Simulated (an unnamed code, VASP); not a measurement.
# TePtS: VASP beside the unnamed code, part 3 of 3

Aim: how closely do two programs agree when they are given the same cell, functional and k mesh? The cell is taken from a series of runs on this material, whose earlier steps may have relaxed, scaled, displaced or heated it; both programs get it as it stands.

VASP 6.6.1 and the unnamed code.

So far: VASP: zone-centre phonons, PBE, pair 1; the unnamed code: zone-centre phonons, PBE, pair 1; Differences; VASP: zone-centre phonons, PBE, pair 2; the unnamed code: zone-centre phonons, PBE, pair 2; Comparison.

### 8. The unnamed code: zone-centre phonons, PBE, pair 3

Level of this step: the unnamed code beside VASP: Kohn-Sham DFT, plane waves, PBE (unnamed code).

Second derivatives magnify differences that forces hide, and they need a tight electronic threshold.

The cell is taken from a series of runs on this material, whose earlier steps may have relaxed, scaled, displaced or heated it; both programs get it as it stands.

The input, input.yaml:

```yaml
crystal:
  lattice:
    - [3.8488052807, 0.0, 0.0]
    - [-1.9244026404, 3.300161532, 0.0]
    - [0.0, 0.0, 30.0]
  atoms:
    - { symbol: Pt, position: [0.000269537, 0.0005390739, 0.3349163335] }
    - { symbol: S, position: [0.3341385663, 0.6682771326, 0.3742280052] }
    - { symbol: Te, position: [0.6655918967, 0.3311837934, 0.2875223279] }
  periodic: [true, true, false]
kpoints:
  mp_grid: { grid: [9, 9, 1] }
hamiltonian:
  xc: pbe
  pseudopotentials: { kind: paw, paw: { folder: soft_1 } }
scf:
  occupations: { method: fixed }
output:
  eigenvalues: true
phonons:
  method: dfpt
```

On the command line:

```console
> dft run input.yaml --threads 4 --pin off --max-ram 16384MiB --backend cpu --events-out ev --progress --plain --runs-dir out
```

Numbers of over 12 decimals in the logs are rounded to 6 here.

The log of the run:

```text
[...]
Crystal: 3 atoms, lattice volume = 381.050 Å³
Basis set: ecut = 420 eV, 7441 PW (Γ), exchange–correlation on 54×54×432 points (8 copies of the dense FFT grid, shifted against one another)
Bands: 24, of which v1, the nominal top of the filled ones, is band 20 counted from 1 (19 counted from 0)
Symmetry: 2 space group operations
k-points: 25 of 81 (time reversal used)
[...]
k-point 2: bands = [... 16 lower, -7.7946, -6.3410, -6.0249, -5.5879, -4.4090, -3.1944, -0.7142, -0.3913]
  k-point 24: bands = [... 16 lower, -8.0460, -7.2422, -7.0610, -5.9151, -4.3586, -3.6469, -0.2552, 0.5303]
  ° read free of the cell's end (the report's vacuum.weakly_bound_levels)
[...]
ASR residual: 1.772e-4 → 0.000e0 eV/Å²; symmetrization residual: 1.743e-5 eV/Å²
  ASR residual per site (eV/Å²): 6.92e-5 1.05e-4 1.77e-4
  Γ frequencies (cm⁻¹): 0.00 0.00 0.00 166.65 167.12 177.76 234.89 239.47 283.10
[...]
[key lines of the parts left out:]
SCF converged after 16 iterations
Free energy (F): -20407.647812 eV
Fermi energy:    -5.512087 eV
```

Elapsed: 79 s, on 4 threads of Arm Neoverse V1, shared host; peak memory 1.3 GiB.

### 9. VASP: zone-centre phonons, PBE, pair 3

The same cell, functional and mesh now go to VASP, with its own data sets.

The input, INCAR:

```
SYSTEM = TePtS
PREC = Accurate
ENCUT = 500
EDIFF = 1E-08
NELM = 120
ISMEAR = 0
SIGMA = 0.01
LREAL = .FALSE.
ALGO = Normal
GGA = PE
NBANDS = 17
LASPH = .TRUE.
LORBIT = 11
LWAVE = .FALSE.
LCHARG = .FALSE.
ISIF = 2
LDIPOL = .TRUE.
IDIPOL = 3
DIPOL = 0.5 0.5 0.332
LVHAR = .TRUE.
IBRION = 8
GGA_COMPAT = .FALSE.
EFERMI = MIDGAP
NELMDL = -8
KPAR = 2
```

The input, POSCAR:

```
TePtS
1.0
    3.8488052807      0.0000000000      0.0000000000
   -1.9244026404      3.3001615320      0.0000000000
    0.0000000000      0.0000000000     30.0000000000
Pt S Te
1 1 1
Direct
    0.0002695370      0.0005390739      0.3349163335
    0.3341385664      0.6682771326      0.3742280052
    0.6655918968      0.3311837934      0.2875223279
```

The input, KPOINTS:

```
Automatic mesh
0
Gamma
9 9 1
0 0 0
```

The projector-augmented-wave data sets are Pt, S and Te (PBE family, release 64).

On the command line:

```console
> mpirun -np 2 vasp_std
```

The log of the run:

```text
[... set-up lines as in an earlier step ...]
 entering main loop
       N       E                     dE             d eps       ncg     rms          rms(c)
DAV:   1     0.167094790392E+03    0.16709E+03   -0.65127E+03   850   0.869E+02
DAV:   2     0.497637037189E+01   -0.16212E+03   -0.15333E+03  1447   0.151E+02
DAV:   3    -0.148811642763E+02   -0.19858E+02   -0.19720E+02  1067   0.675E+01
DAV:   4    -0.152418066892E+02   -0.36064E+00   -0.36012E+00  1208   0.112E+01
[...]
DAV:  30    -0.141964010319E+02   -0.20727E-07    0.15601E-10   817   0.366E-05    0.493E-05
DAV:  31    -0.141964010443E+02   -0.12353E-07    0.21028E-10   805   0.336E-05    0.238E-05
DAV:  32    -0.141964010485E+02   -0.42469E-08    0.28162E-10   850   0.152E-05
   1 F= -.14196401E+02 E0= -.14196401E+02  d E =0.000000E+00
 Linear response reoptimize wavefunctions to high precision
DAV:   1    -0.141964010518E+02   -0.33303E-08    0.29876E-10   790   0.102E-05
DAV:   2    -0.141964010519E+02   -0.54570E-11    0.30195E-10  1030   0.321E-06
 Linear response DOF=           9
 Linear response progress:
[...]
RMM:   9    -0.402046778146E-01    0.10459E-06    0.30308E-10  1544   0.217E-04    0.108E-04
RMM:  10    -0.402046446043E-01    0.33210E-07    0.20872E-08  1565   0.731E-05    0.569E-05
RMM:  11    -0.402046432458E-01    0.13585E-08    0.16327E-08  1521   0.631E-05    0.721E-06
 first order change of Fermi-energy  -0.70459E-01
 force on displaced ion       3 direction 2 :   0.000  -8.406  -0.040
 Linear response progress:
  Degree of freedom:   9/  9
       N       E                     dE             d eps       ncg     rms          rms(c)
RMM:   1    -0.783980064533E-01   -0.78398E-01    0.25787E-02  2324   0.117E+00
RMM:   2    -0.743877508612E-01    0.40103E-02   -0.28641E-03  1512   0.321E-01    0.232E-01
RMM:   3    -0.725493581711E-01    0.18384E-02   -0.13369E-02  1589   0.423E-01    0.229E-01
RMM:   4    -0.704391440623E-01    0.21102E-02   -0.16011E-03  1496   0.178E-01    0.874E-02
[...]
RMM:  19    -0.706885025086E-01    0.29738E-06    0.12058E-07  1625   0.480E-05    0.365E-06
RMM:  20    -0.706884714278E-01    0.31081E-07    0.24409E-08  1561   0.210E-05    0.177E-06
RMM:  21    -0.706884800630E-01   -0.86352E-08    0.13344E-08  1456   0.102E-05    0.167E-06
 first order change of Fermi-energy   0.10795E+00
 force on displaced ion       3 direction 3 :   0.000  -0.044  -9.701
 Linear response finished
```

From OUTCAR (step 9):

```text
  Total       -0.6392443     -0.2645705     -0.0954672      0.0000000     -0.0009301      0.0000000
  in kB       -2.6877881     -1.1124221     -0.4014048      0.0000000     -0.0039107      0.0000000
  external PRESSURE =      -1.4005383 kB  Pullay stress =       0.0000000 kB

 POSITION                                       TOTAL-FORCE (eV/Angst)
 -----------------------------------------------------------------------------------
      0.00000      0.00178     10.04749        -0.000000      0.000162     -0.001150
      0.00000      2.20542     11.22684         0.000000     -0.000476     -0.028930
      1.92440      1.09296      8.62567        -0.000000      0.000314      0.030080
 -----------------------------------------------------------------------------------
    total drift:                               -0.000000     -0.000167     -0.000219

[... 1 part as in an earlier step ...]

[... 1 further part left out ...]
```

### 10. Differences

What differs besides the data sets and the points named for the pairs above, as far as they apply: the data sets hold 40 valence electrons in the unnamed code (on its PAW soft_1 files) and 22 in VASP. Total energies have different zeros and are not compared.

The two programs side by side:

| quantity | unnamed code | VASP | difference |
| --- | --- | --- | --- |
| optical mode 1 (cm⁻¹) | 166.7 | 166.2 | +0.28 % |
| optical mode 2 (cm⁻¹) | 167.1 | 166.7 | +0.28 % |
| optical mode 3 (cm⁻¹) | 177.8 | 177.2 | +0.33 % |
| optical mode 4 (cm⁻¹) | 234.9 | 233.9 | +0.42 % |
| optical mode 5 (cm⁻¹) | 239.5 | 238.5 | +0.40 % |
| optical mode 6 (cm⁻¹) | 283.1 | 284.2 | -0.38 % |

Modes are paired by rising frequency, not by their patterns, so a pair may set unlike modes beside each other; they are those without the splitting of longitudinal modes. Where the cell holds vacuum, a pressure given here is an average over it and none of the material.

### 11. Summary of results

| Item | Value |
| --- | --- |
| r.m.s. difference of the optical zone-centre modes, each program's sorted by frequency (zone-centre phonons, PBE, pair 1) | 0.85 cm⁻¹ |
| r.m.s. difference of the optical zone-centre modes, each program's sorted by frequency (zone-centre phonons, PBE, pair 2) | 0.81 cm⁻¹ |
| r.m.s. difference of the optical zone-centre modes, each program's sorted by frequency (zone-centre phonons, PBE, pair 3) | 0.80 cm⁻¹ |

In words: The r.m.s. difference of the optical zone-centre modes, each program's sorted by frequency is 0.85 cm⁻¹ (zone-centre phonons, PBE, pair 1). The data sets hold unlike numbers of valence electrons (40 in the unnamed code and 22 in VASP), so part of the differences may come from the potentials. Such differences can come from data sets, numerical settings and the points named under the comparisons, not from the functional's error against experiment.

### Rerun: the dipole correction in a response run

Steps 2 and 5, named below, aren't in this part.

The input of VASP's phonon run in step 2 combines linear response (IBRION = 8) with the dipole correction (LDIPOL). VASP doesn't warn of that, but in this version the combination can spoil the modes that move atoms along the normal.

The rerun leaves the dipole correction out. Changes to INCAR:

```diff
-LDIPOL = .TRUE.
-IDIPOL = 3
-DIPOL = 0.5 0.5 0.332
-LVHAR = .TRUE.
-KPAR = 2
+KPAR = 8
```

KPAR shares the k points among the ranks. Before and after:

| run | LDIPOL |
| --- | --- |
| first run | on |
| rerun | off |
| finite displacements | on |

The modes in cm⁻¹, with imaginary ones negative and each column sorted, so that a row need not be the same vibration throughout:

| no. | first run | rerun | finite displacements |
| --- | --- | --- | --- |
| 1 | -4.4 | 0.0 | 0.0 |
| 2 | 0.0 | 0.0 | 0.0 |
| 3 | 0.0 | 0.0 | 0.0 |
| 4 | 166.7 | 166.8 | 166.7 |
| 5 | 167.1 | 167.1 | 167.1 |
| 6 | 177.1 | 177.9 | 177.7 |
| 7 | 241.2 | 241.2 | 241.2 |
| 8 | 245.3 | 245.3 | 245.3 |
| 9 | 288.5 | 287.0 | 287.1 |

Finite displacements (IBRION = 6) are an independent check, and do work with the dipole correction. Row by row, the rerun and that check differ by at most 0.2 cm⁻¹. The first run was on 2 MPI ranks of AMD EPYC 9R45 (Zen 5), shared host. The new runs used another build of VASP 6.6.1, on 8 MPI ranks of AMD EPYC (Zen 3) in a virtual machine, shared host.

Other runs of this study shared this setting, and were rerun too (modes are numbered from the lowest):

| run | quantity | first | rerun |
| --- | --- | --- | --- |
| PBE phonon run, first cell vector 3.811 Å (step 5) | mode 1 (cm⁻¹) | -4.2 | 0.0 |
|  | mode 9 (cm⁻¹) | 286.3 | 284.8 |
| PBE phonon run, first cell vector 3.849 Å (step 9) | mode 1 (cm⁻¹) | -4.0 | -0.1 |
|  | mode 9 (cm⁻¹) | 284.2 | 282.8 |

Row by row, the first run and the rerun differ by at most 4.4 cm⁻¹. The other numbers above are still those of the first settings.

[Lines on the potential files, build, host, timing and source positions are cut from VASP's logs without a mark.]

[Logs are printed without paths, hosts, clocks, repeated set-up lines and the standing remarks that a program may print on its own settings, such as how far it seeks lower states.]

[Hosts, paths, dates, database ids (printed as entryN), source tags and the programs' standing remarks are cut or masked in the printed files.]

[VASP runs that did not converge can be left out without a line of their own.]
